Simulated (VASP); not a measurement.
# MgSiN (P-6m2) in VASP: a series of runs, part 2 of 2

VASP 6.6.1. Earlier steps stand in the parts before.

### Step 3. Relaxation of cell and atoms, PBE

This run uses another cell than the first one, of 11.46 Å³/atom, 0.776 times its volume.

INCAR reads:

```
PREC     = Accurate       # precision mode
ENCUT    = 600            # plane-wave cutoff, eV
EDIFF    = 1E-7           # SCF threshold, eV
ISMEAR   = 0              # smearing method
SIGMA    = 0.1            # smearing width, eV
LREAL    = False          # projectors in reciprocal space
LASPH    = True           # aspherical terms in the spheres
NELM     = 120            # most SCF steps
ALGO     = Normal         # electronic algorithm
ISIF     = 3              # what is computed and relaxed
LWAVE    = False          # write WAVECAR
LCHARG   = False          # write CHGCAR
GGA      = PE             # functional
IBRION   = 2              # ionic algorithm
NSW      = 90             # ionic steps
EDIFFG   = -0.04          # ionic threshold
GGA_COMPAT= False        
NELMIN   = 4
```

KPOINTS reads:

```
Automatic mesh
0
Gamma
  6 6 6
```

POSCAR reads:

```
MgSiN
1.0
    3.3878193700      0.0000000000      0.0000000000
   -1.6939096900      2.9339376400      0.0000000000
    0.0000000000      0.0000000000      3.4595881400
Mg Si N
1 1 1
Direct
    0.0000000000      0.0000000000      0.0000000000
    0.3333333300      0.6666666700      0.0000000000
    0.6666666700      0.3333333300      0.5000000000
```

Potentials or basis: VASP PAW PBE potentials, release 64 (Mg_sv, Si, N).

Command:

```bash
> cat potpaw_PBE.64/Mg_sv/POTCAR potpaw_PBE.64/Si/POTCAR potpaw_PBE.64/N/POTCAR > POTCAR
> mpirun -np 1 vasp_std > vasp.out
```

OUTCAR:

```text
PREC = Accurate
   ENCUT = 600
   EDIFF = 1E-7
   ISMEAR = 0
   LREAL = False
   LASPH = True
   NELM = 120
   ISIF = 3
   GGA = PE
   IBRION = 2
   NSW = 90
   EDIFFG = -0.04
   NELMIN = 4

 ion  position               nearest neighbor table
   1  0.000  0.000  0.000-   2 1.96   2 1.96   2 1.96
   2  0.333  0.667  0.000-   1 1.96   1 1.96   1 1.96
   3  0.667  0.333  0.500-

  LATTYP: Found a hexagonal cell.
 ALAT       =     3.3878193700
 C/A-ratio  =     1.0211843555

  Lattice vectors:

 A1 = (   3.3878193700,   0.0000000000,   0.0000000000)
 A2 = (  -1.6939096900,   2.9339376400,   0.0000000000)
 A3 = (   0.0000000000,   0.0000000000,   3.4595881400)

Analysis of symmetry for initial positions (statically):
=====================================================================
 Subroutine PRICEL returns:
 Original cell was already a primitive cell.

 Routine SETGRP: Setting up the symmetry group for a
 hexagonal supercell.

 Subroutine GETGRP returns: Found 12 space group operations
 (whereof 12 operations were pure point group operations)
 out of a pool of 24 trial point group operations.

The static configuration has the point symmetry D_3h.

Analysis of symmetry for dynamics (positions and initial velocities):
=====================================================================
 Subroutine PRICEL returns:
 Original cell was already a primitive cell.

 Routine SETGRP: Setting up the symmetry group for a
 hexagonal supercell.

 Subroutine GETGRP returns: Found 12 space group operations
 (whereof 12 operations were pure point group operations)
 out of a pool of 24 trial point group operations.

The dynamic configuration has the point symmetry D_3h.

 Subroutine INISYM returns: Found 12 space group operations
 (whereof 12 operations are pure point group operations),
 and found     1 'primitive' translations

----------------------------------------------------------------------------------------

                                     Primitive cell

  volume of cell :      34.3871

  direct lattice vectors                    reciprocal lattice vectors
     3.387819370  0.000000000  0.000000000     0.295175123  0.170419437  0.000000000
    -1.693909690  2.933937640  0.000000000     0.000000000  0.340838873  0.000000000
     0.000000000  0.000000000  3.459588140     0.000000000  0.000000000  0.289051748

  length of vectors
     3.387819370  3.387819374  3.459588140     0.340838874  0.340838873  0.289051748

  position of ions in fractional coordinates (direct lattice)
     0.000000000  0.000000000  0.000000000
     0.333333330  0.666666670  0.000000000
     0.666666670  0.333333330  0.500000000

  ion indices of the primitive-cell ions
   primitive index   ion index
                 1           1
                 2           2
                 3           3

----------------------------------------------------------------------------------------

 KPOINTS: Automatic mesh

Automatic generation of k-mesh.
 Grid dimensions read from file:
 generate k-points for:    6    6    6

 Generating k-lattice:

  Cartesian coordinates                     Fractional coordinates (reciprocal lattice)
     0.049195854  0.028403240  0.000000000     0.166666667 -0.000000000  0.000000000
     0.000000000  0.056806479  0.000000000     0.000000000  0.166666667  0.000000000
     0.000000000  0.000000000  0.048175291     0.000000000  0.000000000  0.166666667

  Length of vectors
     0.056806479  0.056806479  0.048175291

  Shift w.r.t. Gamma in fractional coordinates (k-lattice)
     0.000000000  0.000000000  0.000000000

 Subroutine IBZKPT returns following result:
 ===========================================

 Found     28 irreducible k-points:

 Following reciprocal coordinates:
            Coordinates               Weight
  0.000000  0.000000  0.000000      1.000000
  0.166667  0.000000  0.000000      6.000000
  0.333333  0.000000  0.000000      6.000000
  0.500000  0.000000  0.000000      3.000000
  0.166667  0.166667  0.000000      6.000000
  0.333333  0.166667  0.000000     12.000000
[... 16 lines left out ...]
  0.166667  0.000000  0.500000      6.000000
  0.333333  0.000000  0.500000      6.000000
 [... further k-points ...]
   k-points           NKPTS =     28   k-points in BZ     NKDIM =     28   number of bands    NBANDS=     13
   number of dos      NEDOS =    301   number of ions     NIONS =      3
   total plane-waves  NPLWV =  21952
   dimension x,y,z NGX =    28 NGY =   28 NGZ =   28
   dimension x,y,z NGXF=    56 NGYF=   56 NGZF=   56
   ions per type =               1   1   1
   NGX,Y,Z   is equivalent  to a cutoff of  13.74, 13.74, 13.46 a.u.
   NGXF,Y,Z  is equivalent  to a cutoff of  27.48, 27.48, 26.91 a.u.
 SYSTEM =  unknown system
   PREC   = accura    normal or accurate (medium, high low for compatibility)
   ISTART =      0    job   : 0-new  1-cont  2-samecut
   ICHARG =      2    charge: 1-file 2-atom 10-const
   ISPIN  =      1    spin polarized calculation?
   LNONCOLLINEAR =      F non collinear calculations
   LSORBIT =      F    spin-orbit coupling
   LASPH  =      T    aspherical Exc in radial PAW
   ENCUT  =  600.0 eV  44.10 Ry    6.64 a.u.   6.77  6.77  6.91*2*pi/ulx,y,z
   NELM   =    120;   NELMIN=  4; NELMDL= -5     # of ELM steps
   EDIFF  = 0.1E-06   stopping-criterion for ELM
   LREAL  =      F    real-space projection
   EDIFFG = -.4E-01   stopping-criterion for IOM
   NSW    =     90    number of steps for IOM
   IBRION =      2    ionic relax: 0-MD 1-quasi-New 2-CG
   NFREE  =      1    steps in history (QN), initial steepest desc. (CG)
   ISIF   =      3    stress and relaxation
   ISYM   =      2    0-nonsym 1-usesym 2-fastsym
   POTIM  = 0.5000    time-step for ionic-motion
   TEBEG  =    0.0;   TEEND  =   0.0 temperature during run
   PSTRESS=    0.0 pullay stress
   NELECT =      19.0000    total number of electrons
   NUPDOWN=      -1.0000    fix difference up-down
   EMIN   =  10.00;   EMAX   =-10.00  energy-range for DOS
   EFERMI =   0.00;   METHOD = LEGACY
   ISMEAR =     0;   SIGMA  =   0.10  broadening in eV -4-tet -1-fermi 0-gaus
   EFERMI_NEDOS =   21; number of points for ismear=-14 and -15
   IALGO  =     38    algorithm
   IMIX   =      4    mixing-type and parameters
     AMIX     =   0.40;   BMIX     =  1.00
     AMIX_MAG =   1.60;   BMIX_MAG =  1.00
  volume/ion in A,a.u.               =      11.46        77.35
  Fermi-wavevector in a.u.,A,eV,Ry     =   1.343365  2.538593 24.553493  1.804631
  Thomas-Fermi vector in A             =   2.471445
   LORBIT       =      0    0 simple, 1 ext, 2 COOP (PROOUT), +10 PAW based schemes
   GGA     = PE    functional components
   LHFCALC =     F    Hartree Fock is set to
   AEXX    =    0.0000 exact exchange contribution
   IVDW    =     0    specifies the selected vdW correction
   LEPSILON=     F    determine dielectric tensor
   LRPA    =     F    only Hartree local field effects (RPA)
 conjugate gradient relaxation of ions
 non-spin polarized calculation
 Gauss-broadening in eV      SIGMA  =   0.10
  energy-cutoff  :      600.00
  volume of cell :       34.39
 maximum number of plane-waves:      1162
 NGX is ok and might be reduce to    28
   NGX = 13   NGY = 13   NGZ = 13

--------------------------------------- Ionic step        1  -------------------------------------------

 number of electron      18.9999990 magnetization

 Free energy of the ion-electron system (eV)
  ---------------------------------------------------
  ext. energy  EPLUGINS =         0.00000000
  ---------------------------------------------------
  free energy    TOTEN  =        -5.51188366 eV

  energy without entropy =       -5.50405293  energy(sigma->0) =       -5.50796830

------------------------ aborting loop because EDIFF is reached ----------------------------------------

  FORCE on cell =-STRESS in cart. coord.  units (eV):
  Direction    XX          YY          ZZ          XY          YZ          ZX
  --------------------------------------------------------------------------------------
  -------------------------------------------------------------------------------------
  Total       23.8844175     23.8844175     -4.1981989     -0.0000000      0.0000000      0.0000000
  in kB     1112.8322689   1112.8322705   -195.6041536     -0.0000019      0.0000000      0.0000000
  external PRESSURE =     676.6867953 kB  Pullay stress =       0.0000000 kB
[... 869 lines left out ...]
      2     -38.4453      2.00000
      3     -38.4188      2.00000
      4     -38.4145      2.00000
      5      -8.2707      2.00000
      6      -3.1407      2.00000
      7       0.4743      2.00000
      8       0.9337      2.00000
      9       2.6876      2.00000
     10       4.2148      0.09344
     11       4.8427      0.00000
     12       4.9172      0.00000
     13       8.1590      0.00000

 [... further k-points ...]

[... ionic steps 4 to 11 ...]

--------------------------------------- Ionic step       12  -------------------------------------------

 number of electron      19.0000010 magnetization

------------------------ aborting loop because EDIFF is reached ----------------------------------------
[... 69 lines left out ...]
--------------------------------------- Ionic step       14  -------------------------------------------

 number of electron      19.0000005 magnetization

 Free energy of the ion-electron system (eV)
  ---------------------------------------------------
  ext. energy  EPLUGINS =         0.00000000
  ---------------------------------------------------
  free energy    TOTEN  =       -10.15931991 eV

  energy without entropy =      -10.14941973  energy(sigma->0) =      -10.15436982

 E-fermi :   5.7371     XC(G=0): -10.6695

 val. band max:        5.6659773687   @ k =   0.1667   0.0000   0.3333
 cond. band min:       5.7765133585   @ k =   0.3333   0.1667   0.0000
 fundamental gap:      0.1105359898
 Fermi energy:         5.7371374195
[... 414 lines left out ...]
  FREE ENERGIE OF THE ION-ELECTRON SYSTEM (eV)
  ---------------------------------------------------
  free  energy   TOTEN  =       -10.1593199087 eV

  energy  without entropy=      -10.1494197329  energy(sigma->0) =      -10.15436982

 reached required accuracy - stopping structural energy minimisation
```

It took 3 min on 1 thread of Intel Xeon Platinum 8488C (Sapphire Rapids), shared host; peak memory 0.17 GiB.

Results:

- Free energy: -10.1593 eV
- Relaxed volume: 13.44 Å³/atom
- Relaxed cell: a = 4.126 Å, b = 4.126 Å, c = 2.734 Å, α = 90.00°, β = 90.00°, γ = 120.00°
- Space group after relaxing (to 0.05 Å): P-6m2 (No. 187)
- Energy gained by relaxing: 1549.1 meV/atom
- Ionic steps: 14
- Pressure after relaxing: 0.2 GPa

Stress tensor (GPa, compression positive):
```
 0.37  0.00  0.00
 0.00  0.37  0.00
 0.00  0.00 -0.14
```

Step by step:
```csv
step,energy change (eV),largest force (eV/Å),pressure (GPa),volume (Å³)
1,0.0000,0.0000,67.67,34.39
2,-1.4152,0.0000,-45.19,61.43
3,-4.2631,0.0000,-7.30,48.51
4,-4.2700,0.0000,-5.32,47.90
5,-4.2689,0.0000,-4.36,47.62
6,-4.4528,0.0000,-2.13,44.94
7,-4.5502,0.0000,0.69,42.54
8,-4.5756,0.0000,9.65,37.74
9,-4.5861,0.0000,3.85,40.56
10,-4.5986,0.0000,6.21,39.27
11,-4.5817,0.0000,-3.21,40.18
12,-4.6437,0.0000,1.62,39.72
13,-4.6437,0.0000,1.74,39.71
14,-4.6474,0.0000,0.20,40.31
```

Final structure:
```
Mg Si N
1.0
     4.12597    0.00000    0.00000
    -2.06298    3.57319    0.00000
     0.00000    0.00000    2.73410
Mg Si N
1 1 1
Direct
  0.00000 0.00000 0.00000
  0.33333 0.66667 0.00000
  0.66667 0.33333 0.50000
```

Caveat: the cutoff is under 1.25 times the usual one of these potentials, so pressure, stress and relaxed cells hold a basis-set (Pulay) error; the volume moved by over 15 % at a fixed basis, so the end points are rough.

A closer look at the VASP input:

A setting needs another look in one of the VASP runs behind these results (MgSiN, PBE, 6×6×6 mesh, Mg_sv). ENCUT = 600 eV leaves little margin over the default cutoff (ENMAX) of the Mg_sv potential. An incomplete basis shows most in the stress, where it acts as a false pressure (Pulay stress), and so also in a relaxed cell. The usual choice for stresses is about 1.3 times the largest ENMAX.

So the calculation was run again with this line in the INCAR, and nothing else changed:

```
ENCUT = 650
```

|  | first run | second run |
| --- | --- | --- |
| relaxed volume per atom (Å³) | 13.44 | 13.88 |
| relaxed length of the first cell vector (Å) | 4.126 | 4.190 |
| relaxed length of the third cell vector (Å) | 2.734 | 2.738 |

With the change the relaxed volume per atom grows by 0.44 Å³ (3.3 %). As far as this setting goes, the second run's values are the better ones. But the second run ends far from its input cell, whose plane waves it kept, so it should be relaxed again from there. The other settings and the input cell are as before, and weren't tested.

Both runs used VASP 6.6.1, the later one in a build with local bug fixes that don't change this comparison. The second took 114 s on one core of an Intel Xeon 6975P-C, on a shared host.
